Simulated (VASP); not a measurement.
# Lattice vibrations of ZnGeAs2

Aim: the phonon dispersion and thermal properties of ZnGeAs2. The start is a cell from a database of measured crystal structures.

Main program and level: VASP 6.6.1; PBEsol; plane waves and PAW (As, Ge, Zn).

The database entry behind the starting cell differs from later determinations by our own check (old inner coordinate), so it need not match the best structure at ambient conditions.

### 1. The starting structure

The structure is tetragonal, space group I-42d (No. 122). The conventional cell has a = 5.670 Å, b = 5.670 Å, c = 11.150 Å, α = 90.00°, β = 90.00°, γ = 90.00°. As has 2 Ge at 2.40 Å and 2 Zn at 2.49 Å nearest. Nearest to Ge lie 4 As at 2.40 Å. Nearest to Zn lie 4 As at 2.49 Å. Farther neighbours are not listed.

As a file:

```
As Ge Zn
1.0
    -2.83500    2.83500    5.57500
     2.83500   -2.83500    5.57500
     2.83500    2.83500   -5.57500
As Ge Zn
4 2 2
Direct
  0.13900 0.62500 0.01400
  0.87500 0.86100 0.48600
  0.61100 0.12500 0.98600
  0.37500 0.38900 0.51400
  0.25000 0.75000 0.50000
  0.50000 0.50000 0.00000
  0.75000 0.25000 0.50000
  0.00000 0.00000 0.00000
```

### 2. Relax the host

The later steps need the crystal at this functional's own lattice; a raised cutoff keeps the stress reliable while the cell changes.

INCAR

```
SYSTEM = ZnGeAs2
PREC = Accurate
ENCUT = 360
EDIFF = 1E-06
NELM = 120
ISMEAR = 0
SIGMA = 0.05
LREAL = .FALSE.
ALGO = Normal
GGA = PS
NBANDS = 34
LORBIT = 11
LWAVE = .FALSE.
LCHARG = .FALSE.
KPAR = 4
IBRION = 2
NSW = 40
ISIF = 3
EDIFFG = -0.02
POTIM = 0.4
```

POSCAR

```
ZnGeAs2
1.0
   -2.8350000000      2.8350000000      5.5750000000
    2.8350000000     -2.8350000000      5.5750000000
    2.8350000000      2.8350000000     -5.5750000000
As Ge Zn
4 2 2
Direct
    0.1390000000      0.6250000000      0.0140000000
    0.8750000000      0.8610000000      0.4860000000
    0.6110000000      0.1250000000      0.9860000000
    0.3750000000      0.3890000000      0.5140000000
    0.2500000000      0.7500000000      0.5000000000
    0.5000000000      0.5000000000      0.0000000000
    0.7500000000      0.2500000000      0.5000000000
    0.0000000000      0.0000000000      0.0000000000
```

KPOINTS

```
Automatic mesh
0
Gamma
5 5 5
0 0 0
```

The projector-augmented-wave data sets are As, Ge and Zn (PBE family, release 64).

On the command line:

```console
> mpirun -np 4 vasp_std
```

The program printed:

```text
[banner, memory and clock lines left out]
running    4 mpi-ranks, on    1 nodes
 distrk:  each k-point on    1 cores,    4 groups
 distr:  one band on    1 cores,    1 groups

 POSCAR found type information on POSCAR AsGeZn
 POSCAR found :  3 types and       8 ions
|                                                                             |
|               ----> ADVICE to this user running VASP <----                  |
|                                                                             |
|     You enforced a specific xc type in the INCAR file but a different       |
|     [... a line on the potential file left out ...]
|     I HOPE YOU KNOW WHAT YOU ARE DOING!                                     |
|                                                                             |

 LDA part: xc-table for (Slater+PW92), standard interpolation
 POSCAR, INCAR and KPOINTS ok, starting setup
 FFT: planning ... GRIDC
 FFT: planning ... GRID_SOFT
 FFT: planning ... GRID
 WAVECAR not read
 entering main loop
       N       E                     dE             d eps       ncg     rms          rms(c)
DAV:   1     0.265311893128E+03    0.26531E+03   -0.17970E+04  1224   0.114E+03
DAV:   2    -0.859744024732E+01   -0.27391E+03   -0.26404E+03  1322   0.272E+02
DAV:   3    -0.345526196211E+02   -0.25955E+02   -0.25710E+02  1494   0.909E+01
DAV:   4    -0.351352882222E+02   -0.58267E+00   -0.58078E+00  1422   0.137E+01
DAV:   5    -0.351423898572E+02   -0.71016E-02   -0.70967E-02  1524   0.145E+00    0.737E+00
DAV:   6    -0.343281196016E+02    0.81427E+00   -0.25098E+00  1600   0.346E+01    0.525E+00
DAV:   7    -0.342473052857E+02    0.80814E-01   -0.10887E+00  1308   0.687E+00    0.212E+00
DAV:   8    -0.342327484821E+02    0.14557E-01   -0.32929E-02  1542   0.105E+00    0.599E-01
DAV:   9    -0.342309075741E+02    0.18409E-02   -0.79131E-03  1590   0.118E+00    0.972E-02
DAV:  10    -0.342308928576E+02    0.14717E-04   -0.17059E-03  1774   0.511E-01    0.501E-02
DAV:  11    -0.342309661285E+02   -0.73271E-04   -0.25984E-04  1424   0.993E-02    0.221E-02
DAV:  12    -0.342309791964E+02   -0.13068E-04   -0.21523E-05  1452   0.432E-02    0.629E-03
DAV:  13    -0.342309807491E+02   -0.15527E-05   -0.78399E-06  1358   0.123E-02    0.333E-03
DAV:  14    -0.342309805548E+02    0.19430E-06   -0.12348E-06   756   0.129E-02
   1 F= -.34230981E+02 E0= -.34230980E+02  d E =-.342310E+02
 curvature:   0.00 expect dE= 0.000E+00 dE for cont linesearch  0.000E+00
 trial: gam= 0.00000 g(F)=  0.139E+00 g(S)=  0.179E-01 ort = 0.000E+00 (trialstep = 0.100E+01)
 search vector abs. value=  0.157E+00
 bond charge predicted
       N       E                     dE             d eps       ncg     rms          rms(c)
DAV:   1    -0.344086547148E+02   -0.17767E+00   -0.36166E+00  1302   0.178E+01    0.223E+00
DAV:   2    -0.343522601226E+02    0.56395E-01   -0.59325E-01  1666   0.118E+01    0.759E-01
DAV:   3    -0.343464647441E+02    0.57954E-02   -0.39660E-02  1376   0.124E+00    0.412E-01
DAV:   4    -0.343427712851E+02    0.36935E-02   -0.65948E-03  1388   0.400E-01    0.740E-02
DAV:   5    -0.343426442093E+02    0.12708E-03   -0.55132E-04  1582   0.329E-01    0.457E-02
DAV:   6    -0.343426258705E+02    0.18339E-04   -0.23592E-04  1444   0.791E-02    0.154E-02
DAV:   7    -0.343426251620E+02    0.70851E-06   -0.15224E-05  1358   0.235E-02    0.716E-03
DAV:   8    -0.343426262633E+02   -0.11012E-05   -0.22780E-06  1138   0.133E-02    0.167E-03
DAV:   9    -0.343426266429E+02   -0.37966E-06   -0.13884E-06   870   0.109E-02
   2 F= -.34342627E+02 E0= -.34342564E+02  d E =-.111646E+00
[...]
3 F= -.34370893E+02 E0= -.34370671E+02  d E =-.139913E+00
[...]
4 F= -.34402696E+02 E0= -.34402606E+02  d E =-.318022E-01
[...]
5 F= -.34402933E+02 E0= -.34402858E+02  d E =-.320398E-01
[...]
6 F= -.34402943E+02 E0= -.34402871E+02  d E =-.320493E-01
[...]
7 F= -.34403618E+02 E0= -.34403555E+02  d E =-.675154E-03
 trial-energy change:   -0.000675  1 .order   -0.000673   -0.000815   -0.000531
 step:   3.4003(harm=  3.4003)  dis= 0.00176  next Energy=   -34.404110 (dE=-0.117E-02)
 bond charge predicted
       N       E                     dE             d eps       ncg     rms          rms(c)
DAV:   1    -0.344063036219E+02   -0.26857E-02   -0.92826E-02  1264   0.167E+00    0.368E-01
DAV:   2    -0.344049850983E+02    0.13185E-02   -0.32657E-03  1538   0.687E-01    0.222E-01
DAV:   3    -0.344041204032E+02    0.86470E-03   -0.62303E-04  1718   0.383E-01    0.183E-02
DAV:   4    -0.344041421917E+02   -0.21788E-04   -0.23985E-04  1366   0.104E-01    0.126E-02
DAV:   5    -0.344041417878E+02    0.40387E-06   -0.39722E-06  1284   0.174E-02
   8 F= -.34404142E+02 E0= -.34404094E+02  d E =-.119912E-02
 curvature:  -1.78 expect dE=-0.931E-05 dE for cont linesearch -0.382E-07
 trial: gam=-0.01810 g(F)=  0.374E-05 g(S)=  0.150E-05 ort = 0.393E-05 (trialstep = 0.163E+01)
 search vector abs. value=  0.533E-05
 reached required accuracy - stopping structural energy minimisation
```

Elapsed: 3.3 min, on 4 MPI ranks of AMD EPYC 7R43, shared host; peak memory 1.1 GiB; 13 min of CPU time.

Lines that name or quote the potential files are left out of all logs, and their timing lines are given in words.

Parts of OUTCAR (step 2):

```text
ion  position               nearest neighbor table
   1  0.139  0.625  0.014-   5 2.40   6 2.40   8 2.49   7 2.49
   2  0.875  0.861  0.486-   5 2.40   6 2.40   8 2.49   7 2.49
   3  0.611  0.125  0.986-   5 2.40   6 2.40   7 2.49   8 2.49
   4  0.375  0.389  0.514-   6 2.40   5 2.40   7 2.49   8 2.49
   5  0.250  0.750  0.500-   1 2.40   2 2.40   3 2.40   4 2.40
   6  0.500  0.500  0.000-   4 2.40   2 2.40   3 2.40   1 2.40
   7  0.750  0.250  0.500-   1 2.49   2 2.49   4 2.49   3 2.49
   8  0.000  0.000  0.000-   4 2.49   1 2.49   3 2.49   2 2.49

  LATTYP: Found a body centered tetragonal cell.
 ALAT       =     5.6700000000
 C/A-ratio  =     1.9664902998

 Subroutine GETGRP returns: Found  8 space group operations
 (whereof  4 operations were pure point group operations)

The static configuration has the point symmetry S_4 .
 The point group associated with its full space group is D_2d.

 Found     18 irreducible k-points:

   k-points           NKPTS =     18   k-points in BZ     NKDIM =     18   number of bands    NBANDS=     34

   dimension x,y,z NGX =    42 NGY =   42 NGZ =   42
   dimension x,y,z NGXF=    84 NGYF=   84 NGZF=   84

   ENCUT  =  360.0 eV  26.46 Ry    5.14 a.u.  10.62 10.62 10.62*2*pi/ulx,y,z

   NELECT =      52.0000    total number of electrons

 k-points in reciprocal lattice and weights: Automatic mesh
   0.00000000  0.00000000  0.00000000       0.008
   0.20000000  0.00000000 -0.00000000       0.064
   0.40000000 -0.00000000  0.00000000       0.064
   0.20000000  0.20000000 -0.00000000       0.064
   0.40000000  0.20000000 -0.00000000       0.128
  -0.40000000  0.20000000  0.00000000       0.128
  -0.20000000  0.20000000  0.00000000       0.032
   0.40000000  0.40000000  0.00000000       0.064
  -0.40000000  0.40000000  0.00000000       0.032
[...]
-0.40000000  0.40000000  0.40000000       0.032
  -0.40000000 -0.40000000  0.40000000       0.016

 average (electrostatic) potential at core
       1 -51.1522       2 -51.1522       3 -51.1522       4 -51.1522       5 -33.6793
       6 -33.6793       7 -35.9914       8 -35.9914

 E-fermi :   3.2316

 k-point     1 :       0.0000    0.0000    0.0000
  band No.  band energies     occupation
    ...
     22       0.5311      2.00000
     23       0.5311      2.00000
     24       3.0930      1.99991
     25       3.0930      1.99991
     26       3.1693      1.92204
     27       3.2939      0.07814
     28       4.2674      0.00000
     29       4.4671      0.00000
     30       6.0267      0.00000
     31       6.0267      0.00000
    ...

 k-point     2 :       0.2000    0.0000   -0.0000
  band No.  band energies     occupation
    ...
     22       0.5322      2.00000
     23       0.6940      2.00000
     24       1.2925      2.00000
     25       2.4887      2.00000
     26       2.8666      2.00000
     27       4.6190      0.00000
     28       4.9680      0.00000
     29       5.0424      0.00000
     30       5.6899      0.00000
     31       5.9065      0.00000
    ...

 k-point     3 :       0.4000   -0.0000    0.0000
  band No.  band energies     occupation
    ...
     22       0.2039      2.00000
     23       0.7648      2.00000
     24       1.2786      2.00000
     25       1.5539      2.00000
     26       2.2926      2.00000
     27       4.9196      0.00000
     28       5.2055      0.00000
     29       5.6350      0.00000
     30       6.4010      0.00000
     31       6.6644      0.00000
    ...

  Total        0.0063650      0.0063650      0.0151616      0.0000000      0.0000000      0.0000000
  in kB        0.0566873      0.0566873      0.1350311      0.0000000      0.0000000      0.0000000
  external PRESSURE =       0.0828019 kB  Pullay stress =       0.0000000 kB

  energy-cutoff  :      360.00
  volume of cell :      179.90
      direct lattice vectors                 reciprocal lattice vectors
    -2.832327259  2.832327259  5.606299709     0.000000000  0.176533273  0.089185385
     2.832327259 -2.832327259  5.606299709     0.176533273  0.000000000  0.089185385
     2.832327259  2.832327259 -5.606299709     0.176533273  0.176533273  0.000000000

 POSITION                                       TOTAL-FORCE (eV/Angst)
 -----------------------------------------------------------------------------------
      4.24849      1.40354     -1.40157        -0.000000      0.004921      0.000000
      1.42879      1.41616      7.00787        -0.004921      0.000000     -0.000000
     -1.41616      1.42879      4.20472        -0.000000     -0.004921     -0.000000
      1.40354      1.41616      1.40157         0.004921      0.000000      0.000000
      2.83233     -0.00000      2.80315        -0.000000      0.000000      0.000000
      2.83233      2.83233      0.00000         0.000000      0.000000     -0.000000
     -0.00000      2.83233      2.80315        -0.000000      0.000000      0.000000
      2.83233      2.83233      5.60630         0.000000      0.000000     -0.000000
 -----------------------------------------------------------------------------------
    total drift:                                0.000003      0.000003     -0.000013

  FREE ENERGIE OF THE ION-ELECTRON SYSTEM (eV)
  ---------------------------------------------------
  free  energy   TOTEN  =       -34.4041417878 eV

  energy  without entropy=      -34.4040460240  energy(sigma->0) =      -34.40409391

 reached required accuracy - stopping structural energy minimisation

 total charge
# of ion       s       p       d       tot
------------------------------------------
    1        1.228   1.544   0.036   2.807
    2        1.228   1.544   0.036   2.807
    3        1.228   1.544   0.036   2.807
    4        1.228   1.544   0.036   2.807
    5        1.131   1.162   0.085   2.378
    6        1.131   1.162   0.085   2.378
    7        0.590   0.522   9.742  10.855
    8        0.590   0.522   9.742  10.855
--------------------------------------------------
tot          8.355   9.541  19.798  37.694

[... 3 further parts left out ...]
```

CONTCAR:

```
ZnGeAs2
   1.00000000000000
    -2.8323272586841512    2.8323272586841512    5.6062997089145554
     2.8323272586841512   -2.8323272586841512    5.6062997089145554
     2.8323272586841512    2.8323272586841512   -5.6062997089145554
  As              Ge              Zn
     4     2     2
Direct
     0.1227707442294343    0.6250000000000000    0.9977707442294343
     0.8750000000000000    0.8772292557705657    0.5022292557705658
     0.6272292557705657    0.1250000000000000    0.0022292557705657
     0.3750000000000000    0.3727707442294342    0.4977707442294343
     0.2500000000000000    0.7500000000000000    0.5000000000000000
     0.5000000000000000    0.5000000000000000    1.0000000000000000
     0.7500000000000000    0.2500000000000000    0.5000000000000000
     1.0000000000000000    1.0000000000000000    1.0000000000000000
```

The gap is read on the k-mesh alone, so it is an upper bound where the band edges lie off the mesh. The PAW data sets were made with PBE, which is usual practice but a small mismatch for other functionals. The data set Ge keeps the semicore shell frozen, which is cheaper and a little less accurate. The run keeps the 8 symmetry operations of its start, so it cannot find a distortion of lower symmetry.

Step by step:

```
step  energy less that of the first step (eV)  largest force (eV/Å)  pressure (GPa)  volume (Å³)
   1                                   0.0000                0.9478            0.99       179.23
   2                                  -0.1116                0.5216           -0.46       182.11
   3                                  -0.1399                0.1992           -1.49       184.50
   4                                  -0.1717                0.0199           -0.09       180.24
   5                                  -0.1720                0.0055            0.00       179.92
   6                                  -0.1720                0.0010            0.04       179.83
   7                                  -0.1726                0.0009            0.02       179.86
   8                                  -0.1732                0.0049            0.01       179.90
```

```
conventional cell, symmetrised  before   after  change
                         a (Å)   5.670   5.665  -0.1 %
                         b (Å)   5.670   5.665  -0.1 %
                         c (Å)  11.150  11.213  +0.6 %
              volume (Å³/atom)   22.40   22.49  +0.4 %
```

The atoms that moved most (Å, as changes of fractional coordinates times the final cell):

```
atom      dx      dy     dz  length
 As2   0.092   0.000  0.000   0.092
 As3   0.000   0.092  0.000   0.092
 As4  -0.092   0.000  0.000   0.092
 As1   0.000  -0.092  0.000   0.092
```

Final coordinates:

```xyz
8
Lattice="-2.8323 2.8323 5.6063 2.8323 -2.8323 5.6063 2.8323 2.8323 -5.6063" Properties=species:S:1:pos:R:3 pbc="T T T"
As    1.4162   -1.4288    4.2047
As    1.4288    1.4162    7.0079
As    1.4162    4.2611   -1.4016
As    1.4035    1.4162    1.4016
Ge    2.8323    0.0000    2.8031
Ge    0.0000    0.0000    5.6063
Zn    0.0000    2.8323    2.8031
Zn    0.0000    0.0000    0.0000
```

Numbers from this step:

```yaml
electronic_cycles: 60
electrons: 52
free_energy_toten: -34.40 eV
fermi_energy: 3.232 eV
pressure: 0.008280 GPa
labelled_metallic_from_the_levels_on_this_mesh: no
gap_on_the_k_mesh: 0.1246 eV
least_direct_gap_on_the_k_mesh: 0.1246 eV
```

The run ended after 8 ionic steps, 0.173 eV below its first step, once forces and stress met EDIFFG = -0.02.

[end of part 1 of 2]

[Lines on the potential files, build, host, timing and source positions are cut from VASP's logs without a mark.]

[Logs are printed without paths, hosts, clocks, repeated set-up lines and the standing remarks that a program may print on its own settings, such as how far it seeks lower states.]

[Hosts, paths, dates, database ids (printed as entryN), source tags and the programs' standing remarks are cut or masked in the printed files.]

[Runs that stopped without an error message from VASP are left out.]
